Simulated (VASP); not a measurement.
Input of a VASP 6.6.1 run:

The input INCAR:

```
ALGO = Normal
EDIFF = 1E-6
EDIFFG = -0.04
ENCUT = 600
GGA = PE
IBRION = 2
ISIF = 3
ISMEAR = 0
LASPH = T
LCHARG = F
LREAL = F
LWAVE = F
NELM = 60
NSW = 90
PREC = Accurate
SIGMA = 0.1
```

KPOINTS

```
k-points
0
Gamma
  6 6 2
```

The input POSCAR:

```
Al2BP3
1.0
    3.1151694300      0.0000000000      0.0000000000
    0.0000000000      3.1151694300      0.0000000000
    0.0000000000      0.0000000000      9.5480958300
Al B P
2 1 3
Direct
    0.0000000000      0.0000000000      0.3392778000
    0.0000000000      0.0000000000      0.6607222000
    0.0000000000      0.0000000000      0.0000000000
    0.5000000000      0.5000000000      0.1817286000
    0.5000000000      0.5000000000      0.5000000000
    0.5000000000      0.5000000000      0.8182714000
```

Potentials or basis: VASP PAW PBE potentials, release 64 (Al, B, P).

Run with:

```sh
$ cat potpaw_PBE.64/Al/POTCAR potpaw_PBE.64/B/POTCAR potpaw_PBE.64/P/POTCAR > POTCAR
$ mpirun -np 1 vasp_std > vasp.out
```

(1) Predict the space group after relaxing (to 0.05 Å).

(2) Estimate the relaxed volume.

## Answers

(1) P4/mmm (No. 123).

(2) 13.27 Å³/atom.

Time and hardware: the PBE cell relaxation behind this (6 atoms in its input) needed 4.4 min (wall time) on one MPI rank of Intel Xeon Platinum 8559C (Emerald Rapids). The host was shared with other jobs.

Refining the calculation:

The output of the VASP run above holds a warning:

```
Your highest band is occupied at some k-points! Unless you are
performing a calculation for an insulator or semiconductor, without
unoccupied bands, you have included TOO FEW BANDS!! Please increase
the parameter NBANDS in file INCAR to ensure that the highest band
is unoccupied at all k-points. It is always recommended to include
a few unoccupied bands to accelerate the convergence of
molecular-dynamics runs (even for insulators or semiconductors),
since the presence of unoccupied bands improves wavefunction
prediction and helps to suppress 'band-crossings'.
```

With 16 bands the highest one wasn't always empty. A run without an empty band can't tell whether further states should be occupied, and if they should, its results are off.

So the calculation was run again with this line in the INCAR, all else as before:

```
NBANDS = 23
```

The warning no longer appears.

|  | first run | second run |
| --- | --- | --- |
| relaxed volume per atom (Å³) | 13.27 | 13.27 |

Here the values hardly move, which could only be known by checking.

Both runs used VASP 6.6.1, the later one in a build with local bug fixes. The second took 6.0 min on one core of an Intel Xeon 6975P-C, on a shared host.
